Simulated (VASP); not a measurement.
Wanted: the native input for a VASP 6.6.1 run.

| Quantity | Value |
| --- | --- |
| Task | G0W0 quasiparticle levels |
| Functional | PBE |
| Potentials or basis | VASP PAW PBE potentials, release 64 (Hf_sv_GW, O_GW) |
| Cutoff | 500 eV |
| k mesh | 6 × 6 × 6 |
| Occupations | gaussian, width 0.01 eV |
| Spin | no spin polarisation |
| Dipole correction | no |
| GW scheme | G0W0 |
| GW iterations | 1 |
| Cutoff of the response function | 80 |
| Frequency points | 48 |
| Empty bands | 52 |
| Further INCAR settings | ALGO = EVGW0; EDIFF = 1e-08; NBANDS = 64 |

HfO2:

```
Hf O
1.0
     0.00000    2.52918    2.52918
     2.52918    0.00000    2.52918
     2.52918    2.52918    0.00000
Hf O
1 2
Direct
  0.00000 0.00000 0.00000
  0.25000 0.25000 0.25000
  0.75000 0.75000 0.75000
```

The input as run:

POSCAR

```
HfO2
1.0
    0.0000000000      2.5291823193      2.5291823193
    2.5291823193      0.0000000000      2.5291823193
    2.5291823193      2.5291823193      0.0000000000
Hf O
1 2
Direct
    0.0000000000      0.0000000000      0.0000000000
    0.2500000000      0.2500000000      0.2500000000
    0.7500000000      0.7500000000      0.7500000000
```

INCAR.step1

```
PREC = Accurate
ENCUT = 500
EDIFF = 1E-8
ISMEAR = 0
SIGMA = 0.01
LREAL = F
LASPH = T
NELM = 100
ALGO = Normal
LWAVE = T
LCHARG = F
GGA = PE
```

INCAR.step2

```
PREC = Accurate
ENCUT = 500
EDIFF = 1E-8
ISMEAR = 0
SIGMA = 0.01
LREAL = F
LASPH = T
NELM = 1
ALGO = Exact
LWAVE = T
LCHARG = F
GGA = PE
NBANDS = 64
LOPTICS = T
ISTART = 1
```

INCAR.step3

```
PREC = Accurate
ENCUT = 500
EDIFF = 1E-8
ISMEAR = 0
SIGMA = 0.01
LREAL = F
LASPH = T
ALGO = EVGW0
LWAVE = F
LCHARG = F
GGA = PE
NELMGW = 1
NBANDS = 64
ENCUTGW = 80.0
NOMEGA = 48
PRECFOCK = Fast
ISTART = 1
NBANDSGW = 20
```

KPOINTS

```
Automatic mesh
0
Gamma
  6 6 6
```

Potentials or basis: VASP PAW PBE potentials, release 64 (Hf_sv_GW, O_GW).

Launch:

```console
$ cat potpaw_PBE.64/Hf_sv_GW/POTCAR potpaw_PBE.64/O_GW/POTCAR > POTCAR
$ cp INCAR.step1 INCAR
$ mpirun -np 1 vasp_std > vasp.out
$ cp INCAR.step2 INCAR
$ mpirun -np 1 vasp_std > vasp.out
$ cp INCAR.step3 INCAR
$ mpirun -np 1 vasp_std > vasp.out
```

Results of the run:

The band gap on the k mesh, mean-field level is 3.81 eV, direct, the quasiparticle gap is 5.06 eV and the least direct quasiparticle gap is 5.06 eV.

Caveat: screening cutoff and mesh are small and nothing is extrapolated, so the quasiparticle values aren't converged; spin-orbit coupling is left out, which moves the levels of the heavy elements.

It took 7.6 min on 1 thread of AMD EPYC 9R45 96-Core Processor (Zen 5) (shared host), peak memory 0.41 GiB.

Checking the settings:

There is a fault in the input of the VASP run above. The frequency grid, with NOMEGA = 48 and OMEGAMAX left to VASP, is too coarse. By default VASP stretches the grid to reach the deepest valence level, and Hf_sv_GW holds deep semicore states, so few points are left for the transitions near the gap.

So the calculation was run again with these lines in the INCAR, and nothing else changed:

```
NOMEGA = 96
OMEGAMAX = 30
```

A third run, with NOMEGA = 192, tests whether that is enough.

|  | first run | second run | third run |
| --- | --- | --- | --- |
| quasiparticle gap (eV) | 5.06 | 4.96 | 4.95 |

The coarse grid made the gap 0.10 eV wider than the second run's. Refining further moves it by only 0.01 eV, so about 4.95 eV is the value to keep from these settings. The k mesh, the bands and the response cutoff are unchanged, so this says nothing about their convergence.

All runs used VASP 6.6.1, the later ones in a build with local bug fixes that don't change this comparison. The second took 16 min on one core of an Intel Xeon Platinum 8375C, on a shared host.
